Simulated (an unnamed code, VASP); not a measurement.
# WSeS in two plane-wave programs

One calculation is typed for both programs; each brings its own data sets. How far apart do they land? The cell is taken from a series of runs on this material, whose earlier steps may have relaxed, scaled, displaced or heated it; both programs get it as it stands. Other levels of theory on this material are compared in a session of their own.

Program: the unnamed code. Level of theory: plane waves, with VASP 6.6.1 beside it; PBEsol. Results are calculated unless marked as measured.

### Step 1. Starting point

The cell holds 3 atoms: 1 W, 1 S and 1 Se. Its edges and angles: a = 3.111 Å, b = 3.111 Å, c = 30.400 Å, α = 90.0°, β = 90.0°, γ = 120.0°. Vacuum lies along c.

As a file:

```cif
data_structure
_symmetry_space_group_name_H-M 'P 1'
_symmetry_Int_Tables_number 1
_cell_length_a 3.1108
_cell_length_b 3.1108
_cell_length_c 30.4000
_cell_angle_alpha 90.000
_cell_angle_beta 90.000
_cell_angle_gamma 120.000
_cell_volume 254.77
loop_
_atom_site_label
_atom_site_type_symbol
_atom_site_fract_x
_atom_site_fract_y
_atom_site_fract_z
_atom_site_occupancy
W1 W 0.33333 0.66667 0.32976 1
S2 S 0.66667 0.33333 0.38141 1
Se3 Se 0.66667 0.33333 0.27238 1
```

### Step 2. VASP: zone-centre phonons, PBEsol

Second derivatives magnify differences that forces hide, and they need a tight electronic threshold.

Lines of VASP's logs that name or quote its potential files are left out.

INCAR reads:

```
SYSTEM = WSeS
PREC = Accurate
ENCUT = 600
EDIFF = 1E-08
NELM = 120
ISMEAR = 0
SIGMA = 0.01
LREAL = .FALSE.
ALGO = Normal
GGA = PS
NBANDS = 15
LASPH = .TRUE.
LORBIT = 11
LWAVE = .FALSE.
LCHARG = .FALSE.
ISIF = 2
LDIPOL = .TRUE.
IDIPOL = 3
DIPOL = 0.5 0.5 0.328
LVHAR = .TRUE.
IBRION = 8
GGA_COMPAT = .FALSE.
EFERMI = MIDGAP
NELMDL = -8
KPAR = 2
```

POSCAR reads:

```
WSeS
1.0
    3.1107863320      0.0000000000      0.0000000000
   -1.5553931660      2.6940199892      0.0000000000
    0.0000000000      0.0000000000     30.4000000000
W S Se
1 1 1
Direct
    0.3333333333      0.6666666667      0.3297621004
    0.6666666666      0.3333333334      0.3814124646
    0.6666666666      0.3333333334      0.2723780665
```

KPOINTS reads:

```
Automatic mesh
0
Gamma
12 12 1
0 0 0
```

The projector-augmented-wave data sets are W, S and Se (PBE family, release 64).

Run with:

```
$ mpirun -np 2 vasp_std
```

Numbers of over 12 decimals in the logs are rounded to 6 here.

Output:

```text
[banner, memory and clock lines left out]
running    2 mpi-ranks, on    1 nodes
 distrk:  each k-point on    1 cores,    2 groups
 distr:  one band on    1 cores,    1 groups

 POSCAR found type information on POSCAR W S Se
 POSCAR found :  3 types and       3 ions
|                                                                             |
|               ----> ADVICE to this user running VASP <----                  |
|                                                                             |
|     You enforced a specific xc type in the INCAR file but a different       |
|     [... a line on the potential file left out ...]
|     I HOPE YOU KNOW WHAT YOU ARE DOING!                                     |
|                                                                             |

 LDA part: xc-table for (Slater+PW92), standard interpolation
 POSCAR, INCAR and KPOINTS ok, starting setup
 FFT: planning ... GRIDC
 FFT: planning ... GRID_SOFT
 FFT: planning ... GRID
 WAVECAR not read
 entering main loop
       N       E                     dE             d eps       ncg     rms          rms(c)
DAV:   1     0.145867509733E+03    0.14587E+03   -0.61572E+03   570   0.953E+02
DAV:   2    -0.650860067689E+01   -0.15238E+03   -0.14033E+03   942   0.165E+02
DAV:   3    -0.249150077308E+02   -0.18406E+02   -0.17975E+02   795   0.729E+01
DAV:   4    -0.253074686650E+02   -0.39246E+00   -0.38984E+00   768   0.131E+01
DAV:   5    -0.253153983560E+02   -0.79297E-02   -0.79074E-02   782   0.175E+00
DAV:   6    -0.253157126290E+02   -0.31427E-03   -0.31421E-03   784   0.351E-01
DAV:   7    -0.253157243030E+02   -0.11674E-04   -0.11674E-04   819   0.613E-02
DAV:   8    -0.253157247642E+02   -0.46127E-06   -0.46128E-06   784   0.123E-02    0.278E+01
DAV:   9    -0.244209425765E+02    0.89478E+00   -0.20800E+00   911   0.107E+01    0.122E+01
DAV:  10    -0.242688106221E+02    0.15213E+00   -0.11193E+00   724   0.781E+00    0.533E+00
DAV:  11    -0.241950716459E+02    0.73739E-01   -0.18827E-01   696   0.385E+00    0.850E-01
DAV:  12    -0.241938961379E+02    0.11755E-02   -0.30568E-02   794   0.121E+00    0.552E-01
DAV:  13    -0.241915953612E+02    0.23008E-02   -0.96504E-03   759   0.704E-01    0.161E-01
DAV:  14    -0.241915876623E+02    0.76989E-05   -0.75399E-04   801   0.221E-01    0.882E-02
[...]
DAV:  24    -0.241922934284E+02   -0.47778E-05   -0.97123E-08   717   0.104E-03    0.378E-04
DAV:  25    -0.241922976771E+02   -0.42487E-05   -0.12924E-07   688   0.976E-04    0.269E-04
DAV:  26    -0.241922990046E+02   -0.13274E-05   -0.18575E-08   622   0.361E-04    0.188E-04
DAV:  27    -0.241923001710E+02   -0.11664E-05   -0.14716E-08   579   0.352E-04    0.117E-04
DAV:  28    -0.241923004951E+02   -0.32412E-06   -0.15720E-09   572   0.172E-04    0.483E-05
DAV:  29    -0.241923006596E+02   -0.16452E-06   -0.73585E-10   551   0.118E-04    0.282E-05
DAV:  30    -0.241923007049E+02   -0.45290E-07    0.26672E-10   537   0.655E-05    0.390E-05
DAV:  31    -0.241923007079E+02   -0.30007E-08    0.58354E-10   614   0.234E-05
   1 F= -.24192301E+02 E0= -.24192301E+02  d E =0.000000E+00
 Linear response reoptimize wavefunctions to high precision
DAV:   1    -0.241923007174E+02   -0.94444E-08    0.55588E-10   488   0.295E-05
DAV:   2    -0.241923007173E+02    0.24556E-10    0.60970E-10   600   0.144E-05
 Linear response DOF=           6
 Linear response progress:
  Degree of freedom:   1/  6
       N       E                     dE             d eps       ncg     rms          rms(c)
RMM:   1    -0.114771950103E+00   -0.11477E+00   -0.10377E-01  4084   0.181E+00
RMM:   2    -0.109973559111E+00    0.47984E-02   -0.34932E-03  3511   0.371E-01    0.174E-01
RMM:   3    -0.109355590538E+00    0.61797E-03   -0.33236E-04  3537   0.101E-01    0.103E-01
RMM:   4    -0.109125559661E+00    0.23003E-03   -0.39627E-04  3469   0.120E-01    0.146E-02
RMM:   5    -0.109165563878E+00   -0.40004E-04   -0.68086E-06  3932   0.163E-02    0.305E-03
RMM:   6    -0.109171694951E+00   -0.61311E-05   -0.71822E-07  3972   0.280E-03    0.602E-04
[...]
RMM:   4    -0.146763034982E+00    0.11756E-02   -0.13615E-03   940   0.172E-01    0.837E-02
RMM:   5    -0.146848580408E+00   -0.85545E-04   -0.40736E-04   951   0.994E-02    0.431E-02
RMM:   6    -0.146950166704E+00   -0.10159E-03   -0.37630E-05  1009   0.302E-02    0.271E-02
RMM:   7    -0.147080625927E+00   -0.13046E-03   -0.11395E-05   996   0.177E-02    0.785E-03
RMM:   8    -0.147065069002E+00    0.15557E-04   -0.94081E-07   963   0.531E-03    0.362E-03
RMM:   9    -0.147112280924E+00   -0.47212E-04   -0.25842E-06   991   0.637E-03    0.145E-03
RMM:  10    -0.147124117513E+00   -0.11837E-04   -0.47951E-07  1009   0.257E-03    0.640E-04
RMM:  11    -0.147139829465E+00   -0.15712E-04   -0.47453E-07  1025   0.212E-03    0.423E-04
RMM:  12    -0.147143932783E+00   -0.41033E-05   -0.25290E-07  1082   0.112E-03    0.198E-04
RMM:  13    -0.147147306717E+00   -0.33739E-05   -0.58213E-07  1079   0.108E-03    0.108E-04
RMM:  14    -0.147146454851E+00    0.85187E-06   -0.13229E-06  1096   0.567E-04    0.764E-05
RMM:  15    -0.147145640633E+00    0.81422E-06   -0.66037E-07  1109   0.357E-04    0.485E-05
RMM:  16    -0.147144490465E+00    0.11502E-05   -0.20680E-07  1079   0.167E-04    0.238E-05
[...]
RMM:   8    -0.915249301342E-01    0.13334E-05    0.11412E-06  4142   0.329E-04    0.153E-04
RMM:   9    -0.915243394411E-01    0.59069E-06   -0.16391E-08  4141   0.104E-04    0.861E-05
RMM:  10    -0.915242787345E-01    0.60707E-07   -0.67995E-08  4186   0.505E-05    0.102E-05
RMM:  11    -0.915243035916E-01   -0.24857E-07   -0.27150E-08  4184   0.359E-05    0.341E-06
RMM:  12    -0.915243106625E-01   -0.70709E-08    0.26675E-08  4036   0.336E-05    0.116E-06
 first order change of Fermi-energy   0.10172E-03
 force on displaced ion       2 direction 1 : -11.117   0.000   0.000
 Linear response progress:
  Degree of freedom:   4/  6
       N       E                     dE             d eps       ncg     rms          rms(c)
RMM:   1    -0.203586337882E+00   -0.20359E+00   -0.18419E-01  1585   0.248E+00
RMM:   2    -0.156967327330E+00    0.46619E-01   -0.13226E-02   978   0.796E-01    0.425E-01
RMM:   3    -0.152153005814E+00    0.48143E-02   -0.17598E-02  1034   0.498E-01    0.350E-01
[... 3 lines left out ...]
RMM:   7    -0.150978324468E+00   -0.12583E-03   -0.59339E-06   988   0.120E-02    0.615E-03
RMM:   8    -0.151063645264E+00   -0.85321E-04   -0.19829E-06  1013   0.635E-03    0.248E-03
RMM:   9    -0.151132715233E+00   -0.69070E-04   -0.20464E-06   983   0.513E-03    0.133E-03
RMM:  10    -0.151193476543E+00   -0.60761E-04   -0.12835E-06  1019   0.385E-03    0.683E-04
RMM:  11    -0.151213900512E+00   -0.20424E-04   -0.67045E-07  1044   0.228E-03    0.340E-04
RMM:  12    -0.151216823115E+00   -0.29226E-05    0.13322E-06  1057   0.129E-03    0.202E-04
RMM:  13    -0.151224286537E+00   -0.74634E-05    0.84607E-07  1068   0.129E-03    0.112E-04
RMM:  14    -0.151221845418E+00    0.24411E-05    0.18924E-06  1078   0.538E-04    0.634E-05
[...]
RMM:  19    -0.151218313517E+00    0.11255E-06   -0.13712E-07  1005   0.484E-05    0.403E-06
RMM:  20    -0.151218269685E+00    0.43832E-07   -0.12313E-07  1008   0.468E-05    0.180E-06
RMM:  21    -0.151218299726E+00   -0.30041E-07   -0.24189E-08   972   0.431E-05    0.191E-06
RMM:  22    -0.151218360937E+00   -0.61212E-07   -0.16737E-09   966   0.418E-05    0.943E-07
RMM:  23    -0.151218406994E+00   -0.46057E-07   -0.21820E-08   866   0.411E-05    0.751E-07
RMM:  24    -0.151218460161E+00   -0.53167E-07   -0.12906E-08   966   0.413E-05    0.581E-07
RMM:  25    -0.151218496538E+00   -0.36376E-07   -0.17362E-08   878   0.409E-05    0.288E-07
RMM:  26    -0.151218499063E+00   -0.25248E-08   -0.15516E-08   852   0.408E-05    0.149E-07
 first order change of Fermi-energy  -0.35885E+00
 force on displaced ion       2 direction 3 :   0.000  -0.000 -20.799
 Linear response progress:
  Degree of freedom:   5/  6
       N       E                     dE             d eps       ncg     rms          rms(c)
RMM:   1    -0.676490231684E-01   -0.67649E-01    0.27255E-02  5301   0.144E+00
RMM:   2    -0.666388241159E-01    0.10102E-02   -0.16809E-03  3670   0.281E-01    0.908E-02
RMM:   3    -0.667405395713E-01   -0.10172E-03   -0.62782E-05  3753   0.428E-02    0.547E-02
RMM:   4    -0.669061569733E-01   -0.16562E-03   -0.28955E-05  3829   0.308E-02    0.641E-03
RMM:   5    -0.668727442972E-01    0.33413E-04   -0.11931E-06  3918   0.618E-03    0.193E-03
RMM:   6    -0.668629470885E-01    0.97972E-05   -0.76350E-08  4074   0.171E-03    0.508E-04
RMM:   7    -0.668662235254E-01   -0.32764E-05   -0.67159E-08  3939   0.699E-04    0.167E-04
RMM:   8    -0.668658238167E-01    0.39971E-06    0.13094E-07  4167   0.150E-04    0.283E-05
RMM:   9    -0.668656422831E-01    0.18153E-06   -0.27552E-08  4153   0.499E-05    0.145E-05
RMM:  10    -0.668655284202E-01    0.11386E-06    0.58451E-08  4041   0.342E-05    0.414E-06
RMM:  11    -0.668655199355E-01    0.84847E-08   -0.82615E-09  4124   0.250E-05    0.205E-06
 first order change of Fermi-energy   0.53314E-04
 force on displaced ion       3 direction 1 :  -9.456  -0.000  -0.000
 Linear response progress:
  Degree of freedom:   6/  6
       N       E                     dE             d eps       ncg     rms          rms(c)
RMM:   1    -0.155193696262E+00   -0.15519E+00    0.70608E-02  1599   0.207E+00
RMM:   2    -0.133418283582E+00    0.21775E-01   -0.13709E-02   991   0.728E-01    0.355E-01
RMM:   3    -0.128821995811E+00    0.45963E-02   -0.16896E-02  1045   0.468E-01    0.267E-01
RMM:   4    -0.127249384016E+00    0.15726E-02   -0.13387E-03   928   0.174E-01    0.174E-01
RMM:   5    -0.127483590972E+00   -0.23421E-03   -0.59980E-04   966   0.111E-01    0.505E-02
RMM:   6    -0.127510303226E+00   -0.26712E-04   -0.75181E-05   980   0.422E-02    0.257E-02
RMM:   7    -0.127674876917E+00   -0.16457E-03   -0.11831E-05   975   0.183E-02    0.596E-03
RMM:   8    -0.127700113777E+00   -0.25237E-04   -0.86692E-07   996   0.443E-03    0.367E-03
RMM:   9    -0.127789682013E+00   -0.89568E-04   -0.29124E-06   986   0.627E-03    0.155E-03
RMM:  10    -0.127838627507E+00   -0.48945E-04   -0.12527E-06  1031   0.363E-03    0.767E-04
RMM:  11    -0.127874225139E+00   -0.35598E-04   -0.13172E-06  1048   0.310E-03    0.392E-04
RMM:  12    -0.127875231257E+00   -0.10061E-05   -0.47910E-07  1082   0.126E-03    0.251E-04
RMM:  13    -0.127882578501E+00   -0.73472E-05   -0.97960E-07  1092   0.136E-03    0.134E-04
RMM:  14    -0.127881872266E+00    0.70623E-06    0.26777E-07  1093   0.719E-04    0.117E-04
[...]
RMM:  20    -0.127877370883E+00    0.54338E-07   -0.83160E-08  1022   0.424E-05    0.293E-06
RMM:  21    -0.127877402815E+00   -0.31932E-07   -0.64795E-09  1018   0.342E-05    0.171E-06
RMM:  22    -0.127877475318E+00   -0.72502E-07   -0.39947E-08   964   0.337E-05    0.104E-06
RMM:  23    -0.127877542865E+00   -0.67548E-07   -0.68536E-08   972   0.326E-05    0.114E-06
RMM:  24    -0.127877615043E+00   -0.72177E-07   -0.88977E-08   968   0.323E-05    0.483E-07
RMM:  25    -0.127877638493E+00   -0.23450E-07   -0.87490E-08   861   0.315E-05    0.349E-07
RMM:  26    -0.127877654100E+00   -0.15607E-07   -0.94713E-08   866   0.315E-05    0.147E-07
RMM:  27    -0.127877660018E+00   -0.59180E-08   -0.99246E-08   871   0.314E-05    0.912E-08
 first order change of Fermi-energy   0.35926E+00
 force on displaced ion       3 direction 3 :   0.000  -0.000 -19.261
 Linear response finished
```

Hardware: 2 MPI ranks of AMD EPYC 7R43 (Zen 3), shared host.

OUTCAR, selected parts (step 2):

```text
ion  position               nearest neighbor table
   1  0.333  0.667  0.330-   2 2.39   2 2.39   2 2.39   3 2.50   3 2.50   3 2.50
   2  0.667  0.333  0.381-   1 2.39   1 2.39   1 2.39
   3  0.667  0.333  0.272-   1 2.50   1 2.50   1 2.50

  LATTYP: Found a hexagonal cell.
 ALAT       =     3.1107863320
 C/A-ratio  =     9.7724487495

 Subroutine GETGRP returns: Found  6 space group operations
 (whereof  6 operations were pure point group operations)

The static configuration has the point symmetry C_3v.

 Found     19 irreducible k-points:

   k-points           NKPTS =     19   k-points in BZ     NKDIM =     19   number of bands    NBANDS=     15

   dimension x,y,z NGX =    28 NGY =   28 NGZ =  250
   dimension x,y,z NGXF=    56 NGYF=   56 NGZF=  500

   ENCUT  =  600.0 eV  44.10 Ry    6.64 a.u.   6.21  6.21 60.72*2*pi/ulx,y,z

   NELECT =      18.0000    total number of electrons

 k-points in reciprocal lattice and weights: Automatic mesh
   0.00000000  0.00000000  0.00000000       0.007
   0.08333333 -0.00000000  0.00000000       0.042
   0.16666667 -0.00000000  0.00000000       0.042
   0.25000000 -0.00000000  0.00000000       0.042
   0.33333333 -0.00000000  0.00000000       0.042
   0.41666667 -0.00000000  0.00000000       0.042
   0.50000000 -0.00000000  0.00000000       0.021
   0.08333333  0.08333333  0.00000000       0.042
   0.16666667  0.08333333  0.00000000       0.083
[...]
0.33333333  0.25000000  0.00000000       0.083
   0.33333333  0.33333333  0.00000000       0.014

 dipolmoment           0.000000      0.000000      0.033131 electrons x Angstroem

 average (electrostatic) potential at core
       1 -48.0945       2 -94.3890       3 -61.0385

  Total        2.9230550      2.9230550     -0.0143229     -0.0000000      0.0000000      0.0000000
  in kB       18.3824331     18.3824331     -0.0900735     -0.0000000      0.0000000      0.0000000
  external PRESSURE =      12.2249309 kB  Pullay stress =       0.0000000 kB

  energy-cutoff  :      600.00
  volume of cell :      254.77
      direct lattice vectors                 reciprocal lattice vectors
     3.110786332  0.000000000  0.000000000     0.321462130  0.185596247  0.000000000
    -1.555393166  2.694019989  0.000000000     0.000000000  0.371192494  0.000000000
     0.000000000  0.000000000 30.400000000     0.000000000  0.000000000  0.032894737

 POSITION                                       TOTAL-FORCE (eV/Angst)
 -----------------------------------------------------------------------------------
     -0.00000      1.79601     10.02477         0.000000     -0.000000      0.015857
      1.55539      0.89801     11.59494         0.000000      0.000000     -0.010735
      1.55539      0.89801      8.28029        -0.000000     -0.000000     -0.005122
 -----------------------------------------------------------------------------------
    total drift:                                0.000000     -0.000000     -0.000199

 Eigenvectors and eigenvalues of the dynamical matrix
 ----------------------------------------------------

   1 f  =   13.551724 THz    85.147991 2PiTHz  452.036843 cm-1    56.045400 meV
             X         Y         Z           dx          dy          dz
     -0.000000  1.796013 10.024768     0.000000    0.000000   -0.393269
      1.555393  0.898007 11.594939    -0.000000   -0.000000    0.912169
      1.555393  0.898007  8.280293    -0.000000   -0.000000    0.115272

   2 f  =   10.227933 THz    64.264001 2PiTHz  341.167137 cm-1    42.299315 meV
             X         Y         Z           dx          dy          dz
     -0.000000  1.796013 10.024768     0.462645   -0.000002    0.000000
      1.555393  0.898007 11.594939    -0.873905    0.000003    0.000000
      1.555393  0.898007  8.280293    -0.149165    0.000001   -0.000000

   3 f  =   10.227933 THz    64.264001 2PiTHz  341.167137 cm-1    42.299315 meV
             X         Y         Z           dx          dy          dz
     -0.000000  1.796013 10.024768    -0.000002   -0.462645    0.000000
      1.555393  0.898007 11.594939     0.000003    0.873905    0.000000
      1.555393  0.898007  8.280293     0.000001    0.149165    0.000000

   4 f  =    8.625470 THz    54.195424 2PiTHz  287.714698 cm-1    35.672060 meV
             X         Y         Z           dx          dy          dz
     -0.000000  1.796013 10.024768     0.000000    0.000000    0.389497
      1.555393  0.898007 11.594939     0.000000    0.000000    0.278855
      1.555393  0.898007  8.280293    -0.000000   -0.000000   -0.877799

   5 f  =    6.159976 THz    38.704269 2PiTHz  205.474676 cm-1    25.475601 meV
             X         Y         Z           dx          dy          dz
     -0.000000  1.796013 10.024768     0.403050   -0.000001    0.000000
      1.555393  0.898007 11.594939     0.357195   -0.000001    0.000000
      1.555393  0.898007  8.280293    -0.842593    0.000001    0.000000

   6 f  =    6.159976 THz    38.704269 2PiTHz  205.474676 cm-1    25.475601 meV
             X         Y         Z           dx          dy          dz
     -0.000000  1.796013 10.024768     0.000001    0.403050   -0.000000
      1.555393  0.898007 11.594939     0.000001    0.357195   -0.000000
      1.555393  0.898007  8.280293    -0.000001   -0.842593    0.000000

   7 f/i=    0.000647 THz     0.004068 2PiTHz    0.021597 cm-1     0.002678 meV
             X         Y         Z           dx          dy          dz
     -0.000000  1.796013 10.024768     0.083236   -0.785227   -0.000000
      1.555393  0.898007 11.594939     0.034754   -0.327864   -0.000000
      1.555393  0.898007  8.280293     0.054549   -0.514599   -0.000000

   8 f/i=    0.000647 THz     0.004068 2PiTHz    0.021597 cm-1     0.002678 meV
             X         Y         Z           dx          dy          dz
     -0.000000  1.796013 10.024768     0.785227    0.083236   -0.000000
      1.555393  0.898007 11.594939     0.327864    0.034754   -0.000000
      1.555393  0.898007  8.280293     0.514599    0.054549   -0.000000

   9 f/i=    0.827199 THz     5.197446 2PiTHz   27.592395 cm-1     3.421019 meV
             X         Y         Z           dx          dy          dz
     -0.000000  1.796013 10.024768    -0.000000   -0.000000   -0.832846
      1.555393  0.898007 11.594939    -0.000000   -0.000000   -0.300313
      1.555393  0.898007  8.280293    -0.000000   -0.000000   -0.464952

 ELASTIC MODULI CONTR FROM IONIC RELAXATION (kBar)
 Direction    XX          YY          ZZ          XY          YZ          ZX
 --------------------------------------------------------------------------------
 XX        -118.1060    -85.0403   -263.2425      0.0000      6.6738      0.0000
 YY         -85.0403   -118.1060   -263.2425     -0.0000     -6.6738     -0.0000
 ZZ        -263.2425   -263.2425   -682.7878      0.0000      0.0000      0.0000
 XY           0.0000     -0.0000      0.0000    -16.5328      0.0000      6.2064
 YZ           6.6738     -6.6738      0.0000      0.0000   -342.0449      0.0000
 ZX           0.0000     -0.0000      0.0000      6.2064      0.0000   -300.6195
 --------------------------------------------------------------------------------

 vacuum level on the upper side and lower side of the slab         2.715         2.000
```

Energies printed during the response cycles are not total energies of the cell.

### Rerun: the dipole correction in a response run

The input of VASP's phonon run in step 2 combines linear response (IBRION = 8) with the dipole correction (LDIPOL). VASP doesn't warn of that, but in this version the combination can spoil the modes that move atoms along the normal. The modes show it: a free slab can be moved in any direction at no cost, so three of them must be zero, yet only two lie within 10 cm⁻¹ of zero.

The rerun leaves the dipole correction out. Changes to INCAR:

```diff
-LDIPOL = .TRUE.
-IDIPOL = 3
-DIPOL = 0.5 0.5 0.328
-LVHAR = .TRUE.
-KPAR = 2
+KPAR = 8
```

KPAR shares the k points among the ranks. The runs side by side:

| run | LDIPOL |
| --- | --- |
| first run | on |
| rerun | off |
| finite displacements | on |

The modes in cm⁻¹, with imaginary ones negative and each column sorted, so that a row need not be the same vibration throughout:

| no. | first run | rerun | finite displacements |
| --- | --- | --- | --- |
| 1 | -27.6 | 0.0 | 0.0 |
| 2 | 0.0 | 0.0 | 0.0 |
| 3 | 0.0 | 0.0 | 0.0 |
| 4 | 205.5 | 205.5 | 205.4 |
| 5 | 205.5 | 205.5 | 205.4 |
| 6 | 287.7 | 285.9 | 285.9 |
| 7 | 341.2 | 341.2 | 341.1 |
| 8 | 341.2 | 341.2 | 341.1 |
| 9 | 452.0 | 433.6 | 433.6 |

Finite displacements (IBRION = 6) are an independent check, and do work with the dipole correction. Row by row, the rerun and that check differ by at most 0.1 cm⁻¹. The first run was on 2 MPI ranks of AMD EPYC 7R43 (Zen 3), shared host. The new runs used another build of VASP 6.6.1, on 8 MPI ranks of AMD EPYC (Zen 3) in a virtual machine, shared host.

Row by row, the first run and the rerun differ most at no. 1 (-27.6 against 0.0 cm⁻¹) and no. 9 (452.0 against 433.6 cm⁻¹). These values supersede the first ones. Other numbers and conclusions above still rest on the first settings, and may be off too.

[end of part 1 of 2]

[Lines on the potential files, build, host, timing and source positions are cut from VASP's logs without a mark.]

[Logs are printed without paths, hosts, clocks, repeated set-up lines and the standing remarks that a program may print on its own settings, such as how far it seeks lower states.]

[Hosts, paths, dates, database ids (printed as entryN), source tags and the programs' standing remarks are cut or masked in the printed files.]

[VASP runs that did not converge can be left out without a line of their own.]
